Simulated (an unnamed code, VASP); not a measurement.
# MgSc (Mg-Sc-Sc-Mg stack, (100) layers) in two plane-wave programs, part 2 of 3

One calculation is typed for both programs; each brings its own data sets. How far apart do they land? The cell is taken from a series of runs on this material, whose earlier steps may have relaxed, scaled, displaced or heated it; both programs get it as it stands.

VASP 6.6.1 and the unnamed code.

So far: Set-up; the unnamed code: zone-centre phonons, PBEsol.

## 3. VASP: zone-centre phonons, PBEsol

Level of this step: PBEsol; plane waves and PAW (Mg, Sc_sv) (VASP).

The same cell, functional, mesh and smearing now go to VASP, with its own data sets.

Lines of VASP's logs that name or quote its potential files are left out.

Input file INCAR:

```
SYSTEM = MgSc
PREC = Accurate
ENCUT = 600
EDIFF = 1E-08
NELM = 120
ISMEAR = 1
SIGMA = 0.2
LREAL = .FALSE.
ALGO = Normal
GGA = PS
NBANDS = 19
LASPH = .TRUE.
LORBIT = 11
LWAVE = .FALSE.
LCHARG = .FALSE.
ISIF = 2
LDIPOL = .TRUE.
IDIPOL = 3
DIPOL = 0.5 0.5 0.238
LVHAR = .TRUE.
IBRION = 8
GGA_COMPAT = .FALSE.
NELMDL = -8
KPAR = 2
```

Input file POSCAR:

```
MgSc
1.0
    3.1867580961      0.0000000000      0.0000000000
    0.0000000000      3.1867580961      0.0000000000
    0.0000000000      0.0000000000     37.7304621109
Mg Sc
2 2
Direct
    0.0000000000      0.0000000000      0.1500216829
    0.5000000000      0.5000000000      0.3261248840
    0.5000000000      0.5000000000      0.2086648112
    0.0000000000      0.0000000000      0.2674817557
```

Input file KPOINTS:

```
Automatic mesh
0
Gamma
6 6 1
0 0 0
```

The projector-augmented-wave data sets are Mg and Sc_sv (PBE family, release 64).

Command:

```sh
> mpirun -np 2 vasp_std
```

Log:

```text
[banner, memory and clock lines left out]
running    2 mpi-ranks, on    1 nodes
 distrk:  each k-point on    1 cores,    2 groups
 distr:  one band on    1 cores,    1 groups

 POSCAR found type information on POSCAR MgSc
 POSCAR found :  2 types and       4 ions
|                                                                             |
|               ----> ADVICE to this user running VASP <----                  |
|                                                                             |
|     You enforced a specific xc type in the INCAR file but a different       |
|     [... a line on the potential file left out ...]
|     I HOPE YOU KNOW WHAT YOU ARE DOING!                                     |
|                                                                             |

 LDA part: xc-table for (Slater+PW92), standard interpolation
 POSCAR, INCAR and KPOINTS ok, starting setup
 FFT: planning ... GRIDC
 FFT: planning ... GRID_SOFT
 FFT: planning ... GRID
 WAVECAR not read
 entering main loop
       N       E                     dE             d eps       ncg     rms          rms(c)
DAV:   1     0.332512852546E+03    0.33251E+03   -0.11305E+04   500   0.108E+03
DAV:   2    -0.563626627618E+01   -0.33815E+03   -0.33319E+03   564   0.461E+02
DAV:   3    -0.181147723732E+02   -0.12479E+02   -0.12127E+02   599   0.113E+02
DAV:   4    -0.185856894866E+02   -0.47092E+00   -0.46085E+00   640   0.150E+01
DAV:   5    -0.185943935207E+02   -0.87040E-02   -0.86721E-02   632   0.219E+00
DAV:   6    -0.185946665141E+02   -0.27299E-03   -0.27284E-03   640   0.329E-01
DAV:   7    -0.185946756761E+02   -0.91621E-05   -0.91611E-05   616   0.593E-02
DAV:   8    -0.185946758636E+02   -0.18749E-06   -0.18708E-06   616   0.107E-02    0.924E+00
DAV:   9    -0.164647370303E+02    0.21299E+01   -0.11392E+01   607   0.199E+01    0.359E+00
DAV:  10    -0.162193806905E+02    0.24536E+00   -0.67902E+00   592   0.174E+01    0.217E+00
DAV:  11    -0.158793269451E+02    0.34005E+00   -0.20112E+00   648   0.666E+00    0.841E-01
DAV:  12    -0.158469566271E+02    0.32370E-01   -0.11358E-01   605   0.276E+00    0.288E-01
DAV:  13    -0.158445256886E+02    0.24309E-02   -0.14091E-02   600   0.648E-01    0.795E-02
DAV:  14    -0.158457289656E+02   -0.12033E-02   -0.11485E-03   608   0.239E-01    0.548E-02
[...]
DAV:  24    -0.158476373138E+02   -0.36189E-05   -0.59611E-08   352   0.132E-03    0.865E-05
DAV:  25    -0.158476382428E+02   -0.92904E-06   -0.13306E-08   341   0.636E-04    0.579E-05
DAV:  26    -0.158476385662E+02   -0.32333E-06   -0.18163E-09   336   0.283E-04    0.193E-05
DAV:  27    -0.158476386693E+02   -0.10311E-06    0.10664E-09   362   0.201E-04    0.127E-05
DAV:  28    -0.158476387104E+02   -0.41174E-07    0.18436E-09   300   0.125E-04    0.885E-06
DAV:  29    -0.158476387231E+02   -0.12623E-07    0.20117E-09   270   0.669E-05    0.428E-06
DAV:  30    -0.158476387358E+02   -0.12778E-07    0.19939E-09   294   0.682E-05    0.394E-06
DAV:  31    -0.158476387405E+02   -0.46880E-08    0.19957E-09   286   0.662E-05
   1 F= -.15847639E+02 E0= -.15846921E+02  d E =-.215272E-02
 Linear response reoptimize wavefunctions to high precision
DAV:   1    -0.158476387426E+02   -0.20414E-08    0.20065E-09   318   0.392E-05
DAV:   2    -0.158476387426E+02   -0.90949E-11    0.20146E-09   253   0.270E-05
DAV:   3    -0.158476387426E+02   -0.40018E-10    0.20262E-09   253   0.212E-05
 Linear response DOF=           4
 Linear response progress:
  Degree of freedom:   1/  4
       N       E                     dE             d eps       ncg     rms          rms(c)
RMM:   1    -0.152879139487E-02   -0.15288E-02   -0.11089E-03  1047   0.332E-01
RMM:   2    -0.153849081766E-02   -0.96994E-05   -0.62700E-05   989   0.431E-02    0.201E-02
RMM:   3    -0.152436959818E-02    0.14121E-04   -0.11158E-05  1130   0.179E-02    0.131E-02
RMM:   4    -0.151605390487E-02    0.83157E-05   -0.43668E-06  1035   0.165E-02    0.166E-03
RMM:   5    -0.151619898601E-02   -0.14508E-06   -0.55152E-07  1034   0.687E-03    0.248E-03
RMM:   6    -0.151572112084E-02    0.47787E-06   -0.13111E-07   991   0.436E-03    0.646E-04
RMM:   7    -0.151569246900E-02    0.28652E-07   -0.19521E-07  1155   0.171E-03    0.342E-04
RMM:   8    -0.151572188415E-02   -0.29415E-07   -0.25050E-08  1121   0.819E-04    0.139E-04
RMM:   9    -0.151573404985E-02   -0.12166E-07   -0.63464E-09  1187   0.410E-04    0.826E-05
RMM:  10    -0.151574472529E-02   -0.10675E-07   -0.73543E-10  1154   0.216E-04    0.335E-05
RMM:  11    -0.151574991025E-02   -0.51850E-08    0.52197E-10  1212   0.110E-04    0.864E-06
 first order change of Fermi-energy  -0.29280E-03
 force on displaced ion       1 direction 1 :  -1.402   0.000   0.001
 Linear response progress:
  Degree of freedom:   2/  4
       N       E                     dE             d eps       ncg     rms          rms(c)
RMM:   1    -0.116222111728E-01   -0.11622E-01    0.40660E-02   517   0.214E+00
RMM:   2    -0.902392527066E-02    0.25983E-02   -0.11499E-03   549   0.519E-01    0.224E-01
RMM:   3    -0.749592273828E-01   -0.65935E-01   -0.58017E-02   853   0.148E+00    0.112E+00
RMM:   4    -0.572524165975E-02    0.69234E-01   -0.40183E-02   514   0.125E+00    0.420E-02
RMM:   5    -0.547071728024E-02    0.25452E-03   -0.12321E-03   677   0.173E-01    0.171E-02
RMM:   6    -0.550931790730E-02   -0.38601E-04   -0.12151E-04   704   0.500E-02    0.716E-03
RMM:   7    -0.551101807515E-02   -0.17002E-05   -0.16901E-05   726   0.227E-02    0.468E-03
RMM:   8    -0.551480256397E-02   -0.37845E-05   -0.32305E-06   638   0.118E-02    0.236E-03
RMM:   9    -0.551623886894E-02   -0.14363E-05   -0.13155E-06   685   0.601E-03    0.154E-03
RMM:  10    -0.551966858491E-02   -0.34297E-05   -0.47090E-07   678   0.390E-03    0.824E-04
RMM:  11    -0.552174387774E-02   -0.20753E-05   -0.16599E-07   761   0.135E-03    0.656E-04
RMM:  12    -0.552626487429E-02   -0.45210E-05   -0.13022E-07   695   0.993E-04    0.357E-04
RMM:  13    -0.552783875707E-02   -0.15739E-05   -0.61655E-08   744   0.546E-04    0.218E-04
RMM:  14    -0.552920331526E-02   -0.13646E-05   -0.80034E-09   698   0.473E-04    0.839E-05
RMM:  15    -0.552985002629E-02   -0.64671E-06    0.25242E-09   762   0.301E-04    0.440E-05
RMM:  16    -0.553021127853E-02   -0.36125E-06    0.13932E-08   720   0.212E-04    0.260E-05
RMM:  17    -0.553034509012E-02   -0.13381E-06    0.13477E-08   694   0.167E-04    0.163E-05
RMM:  18    -0.553037311270E-02   -0.28023E-07    0.23448E-08   757   0.114E-04    0.759E-06
RMM:  19    -0.553036762135E-02    0.54914E-08    0.20709E-08   776   0.930E-05    0.614E-06
 first order change of Fermi-energy  -0.90833E-01
 force on displaced ion       1 direction 3 :   0.000   0.000   1.919
 Linear response progress:
  Degree of freedom:   3/  4
       N       E                     dE             d eps       ncg     rms          rms(c)
RMM:   1    -0.737259664071E+00   -0.73726E+00   -0.66522E+01   635   0.194E+02
RMM:   2    -0.734776495726E+00    0.24832E-02   -0.16493E-01   919   0.388E+00    0.122E-01
RMM:   3    -0.733933056912E+00    0.84344E-03   -0.15995E-02  1079   0.918E-01    0.332E-02
RMM:   4    -0.733277247941E+00    0.65581E-03   -0.15438E-03  1255   0.246E-01    0.220E-02
RMM:   5    -0.732943854456E+00    0.33339E-03   -0.17120E-04  1067   0.103E-01    0.331E-02
RMM:   6    -0.732758816845E+00    0.18504E-03   -0.33677E-05   957   0.574E-02    0.490E-03
RMM:   7    -0.732850843822E+00   -0.92027E-04   -0.20572E-05  1360   0.184E-02    0.327E-03
RMM:   8    -0.732923933637E+00   -0.73090E-04   -0.42505E-06  1228   0.981E-03    0.169E-03
RMM:   9    -0.732998295644E+00   -0.74362E-04   -0.14683E-06  1108   0.609E-03    0.967E-04
RMM:  10    -0.732986675346E+00    0.11620E-04   -0.76583E-07  1242   0.420E-03    0.362E-04
RMM:  11    -0.732977265394E+00    0.94100E-05   -0.37687E-07  1295   0.257E-03    0.824E-05
RMM:  12    -0.732977013407E+00    0.25199E-06   -0.21027E-07  1358   0.174E-03    0.424E-05
RMM:  13    -0.732977336762E+00   -0.32335E-06   -0.14621E-07  1227   0.150E-03    0.155E-05
RMM:  14    -0.732977361691E+00   -0.24929E-07   -0.97597E-08  1383   0.137E-03    0.986E-06
RMM:  15    -0.732977379449E+00   -0.17759E-07   -0.84663E-08  1285   0.130E-03    0.573E-06
RMM:  16    -0.732977261324E+00    0.11813E-06   -0.56798E-08  1366   0.126E-03    0.331E-06
RMM:  17    -0.732977238321E+00    0.23003E-07   -0.64910E-08  1285   0.123E-03    0.111E-06
RMM:  18    -0.732977233574E+00    0.47469E-08   -0.46537E-08  1424   0.121E-03    0.118E-06
 first order change of Fermi-energy  -0.58392E-03
 force on displaced ion       3 direction 1 :  -3.577   0.000  -0.003
 Linear response progress:
  Degree of freedom:   4/  4
       N       E                     dE             d eps       ncg     rms          rms(c)
RMM:   1    -0.933866404724E+00   -0.93387E+00   -0.63389E+01   395   0.192E+02
RMM:   2    -0.924553258338E+00    0.93131E-02   -0.20621E-01   654   0.460E+00    0.851E-01
RMM:   3    -0.208440248875E+01   -0.11598E+01   -0.41658E-01   770   0.629E+00    0.476E+00
RMM:   4    -0.857030331652E+00    0.12274E+01   -0.49165E-01   743   0.505E+00    0.224E-01
RMM:   5    -0.849903887186E+00    0.71264E-02   -0.25650E-02   681   0.861E-01    0.656E-02
RMM:   6    -0.850423546117E+00   -0.51966E-03   -0.10340E-02   770   0.345E-01    0.290E-02
RMM:   7    -0.850494012171E+00   -0.70466E-04   -0.25635E-03   792   0.142E-01    0.194E-02
RMM:   8    -0.850559570242E+00   -0.65558E-04   -0.33151E-04   800   0.568E-02    0.124E-02
RMM:   9    -0.850619469961E+00   -0.59900E-04   -0.75139E-05   730   0.360E-02    0.686E-03
RMM:  10    -0.850677917046E+00   -0.58447E-04   -0.16355E-05   774   0.159E-02    0.478E-03
RMM:  11    -0.850746678065E+00   -0.68761E-04   -0.51775E-06   728   0.963E-03    0.328E-03
RMM:  12    -0.850812064059E+00   -0.65386E-04   -0.35447E-06   719   0.671E-03    0.982E-04
RMM:  13    -0.850828615993E+00   -0.16552E-04   -0.11483E-06   778   0.397E-03    0.662E-04
RMM:  14    -0.850843924499E+00   -0.15309E-04   -0.14442E-06   734   0.303E-03    0.380E-04
[...]
RMM:  24    -0.850848468074E+00    0.11614E-06    0.19411E-07   837   0.764E-04    0.197E-06
RMM:  25    -0.850848443529E+00    0.24545E-07    0.19182E-07   871   0.759E-04    0.997E-07
RMM:  26    -0.850848431742E+00    0.11787E-07    0.17807E-07   839   0.757E-04    0.500E-07
RMM:  27    -0.850848431369E+00    0.37307E-09    0.22958E-07   821   0.756E-04    0.552E-07
RMM:  28    -0.850848431333E+00    0.35804E-10    0.17517E-07   774   0.758E-04    0.373E-07
RMM:  29    -0.850848432275E+00   -0.94233E-09    0.22555E-07   779   0.758E-04    0.401E-07
RMM:  30    -0.850848434969E+00   -0.26935E-08    0.15978E-07   800   0.759E-04    0.389E-07
RMM:  31    -0.850848443182E+00   -0.82134E-08    0.23393E-07   793   0.759E-04    0.427E-07
 first order change of Fermi-energy  -0.63219E-01
 force on displaced ion       3 direction 3 :  -0.000   0.000 -27.612
 Linear response finished
```

## Going back: the dipole correction in a response run

The input of VASP's phonon run in step 3 combines linear response (IBRION = 8) with the dipole correction (LDIPOL). VASP doesn't warn of that, but in this version the combination can spoil the modes that move atoms along the normal. The modes show it: a free slab can be moved in any direction at no cost, so three of them must be zero, yet only two lie within 10 cm⁻¹ of zero.

The rerun leaves the dipole correction out. Changes to INCAR:

```diff
-LDIPOL = .TRUE.
-IDIPOL = 3
-DIPOL = 0.5 0.5 0.238
-LVHAR = .TRUE.
-KPAR = 2
+KPAR = 4
```

KPAR shares the k points among the ranks. Before and after:

| run | LDIPOL |
| --- | --- |
| first run | on |
| rerun | off |
| finite displacements | on |

The modes in cm⁻¹, with imaginary ones negative and each column sorted, so that a row need not be the same vibration throughout:

| no. | first run | rerun | finite displacements |
| --- | --- | --- | --- |
| 1 | -370.5 | -0.1 | -0.1 |
| 2 | 0.0 | -0.1 | -0.1 |
| 3 | 0.0 | -0.1 | -0.1 |
| 4 | 101.3 | 101.4 | 101.3 |
| 5 | 101.3 | 101.4 | 101.3 |
| 6 | 128.8 | 128.7 | 128.7 |
| 7 | 155.5 | 155.5 | 155.6 |
| 8 | 155.5 | 155.5 | 155.6 |
| 9 | 200.6 | 193.4 | 193.3 |
| 10 | 200.6 | 200.7 | 200.8 |
| 11 | 232.6 | 200.7 | 200.8 |
| 12 | 598.1 | 232.6 | 232.6 |

Finite displacements (IBRION = 6) are an independent check, and do work with the dipole correction. Row by row, the rerun and that check differ by at most 0.1 cm⁻¹. The first run was on 2 MPI ranks of Intel Xeon Platinum 8488C (Sapphire Rapids), shared host. The new runs used another build of VASP 6.6.1, on 4 MPI ranks of AMD EPYC (Zen 4) in a virtual machine, shared host.

Row by row, the first run and the rerun differ most at no. 1 (-370.5 against -0.1 cm⁻¹), no. 11 (232.6 against 200.7 cm⁻¹) and no. 12 (598.1 against 232.6 cm⁻¹). These values supersede the first ones. Other numbers and conclusions above still rest on the first settings, and may be off too.

(Part 2 of 3 ends here.)

[Lines on the potential files, build, host, timing and source positions are cut from VASP's logs without a mark.]

[Logs are printed without paths, hosts, clocks, repeated set-up lines and the standing remarks that a program may print on its own settings, such as how far it seeks lower states.]

[Hosts, paths, dates, database ids (printed as entryN), source tags and the programs' standing remarks are cut or masked in the printed files.]

[VASP runs that did not converge can be left out without a line of their own.]
